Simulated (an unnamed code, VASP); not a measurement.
## ZrTaS3 in VASP and in the unnamed code

```
Zr Ta S
1.0
     4.84206    0.00000    0.00000
     0.00000    4.84206    0.00000
     0.00000    0.00000    4.84206
Zr Ta S
1 1 3
Direct
  0.00000 0.00000 0.00000
  0.50000 0.50000 0.50000
  0.00000 0.50000 0.50000
  0.50000 0.00000 0.50000
  0.50000 0.50000 0.00000
```

Change from the starting cell: species swapped into the CsPbBr3 type (Pm-3m, No. 221).

Alike in both runs: task relaxation of cell and atoms; functional PBE; k mesh 4 × 4 × 4; occupations gaussian, width 0.1 eV; collinear spin.

```csv
,VASP,unnamed code
version,VASP 6.6.1,unnamed code
potentials or method,"VASP PAW PBE potentials, release 64 (Zr_sv, Ta_pv, S), cutoff 600 eV","scalar-relativistic, plane waves, PAW"
valence electrons in the cell,41,43
```

VASP gave:

- gap on the k mesh at the Fermi level, each at its own relaxed structure (eV): none
- net moment per atom (μB): 0.00
- size of the moment on the site where the two differ most (μB): 0.00
- relaxed volume (Å³/atom): 21.03
- relaxed length of the cell vector where the two differ most in proportion (Å): 4.720

Problem. What did the unnamed code give for the same quantities?

Solution. gap on the k mesh at the Fermi level, each at its own relaxed structure (eV): none; net moment per atom (μB): 0.43; size of the moment on the site where the two differ most (μB): 1.34; relaxed volume (Å³/atom): 21.36; relaxed length of the cell vector where the two differ most in proportion (Å): 4.745.

The net moments are unlike, so the other rows may belong to different states. Site moments also hang on the region over which each program counts them. A gap of «none» marks a metal or a gap that the smearing closes. VASP's potentials hold 41 valence electrons a cell and the unnamed code's 43, so a difference there can come from the potentials and not from the codes.

Neither program's run includes spin-orbit coupling. Noted on VASP's run: too few bands were computed for a metal, which may touch its energy and stress.

How long it took:

|  | VASP | unnamed code |
| --- | --- | --- |
| wall time | not given | 14 s |
| run on | 1 core | 1 thread |
| processor | Intel Xeon 8259CL | Intel Xeon Platinum 8488C (Sapphire Rapids) |
| launch command | `mpirun -np 1 vasp_std > vasp.out` | `dft run input.yaml --threads 1 --pin off --max-ram 2560MiB --backend cpu --events-out ev --progress --plain --runs-dir out` |

Each time is that of a single run on a host shared with other jobs, which can slow it. The unnamed code's time covers its whole relaxation, of 4 steps. The unnamed code was a development build.

Refining the calculation:

There is a warning in the output of the VASP run above:

```
Your highest band is occupied at some k-points! Unless you are
performing a calculation for an insulator or semiconductor, without
unoccupied bands, you have included TOO FEW BANDS!! Please increase
the parameter NBANDS in file INCAR to ensure that the highest band
is unoccupied at all k-points. It is always recommended to include
a few unoccupied bands to accelerate the convergence of
molecular-dynamics runs (even for insulators or semiconductors),
since the presence of unoccupied bands improves wavefunction
prediction and helps to suppress 'band-crossings'.
```

With 25 bands the highest one wasn't always empty. A run without an empty band can't tell whether further states should be occupied, and if they should, its results are off.

The run was repeated with this line in the INCAR, all else as before:

```
NBANDS = 35
```

The warning no longer appears.

|  | first run | second run |
| --- | --- | --- |
| relaxed volume per atom (Å³) | 21.03 | 21.03 |
| relaxed length of the first cell vector (Å) | 4.720 | 4.720 |

Here the values hardly move, which could only be known by checking.

Both runs used VASP 6.6.1, the later one in a build with local bug fixes.
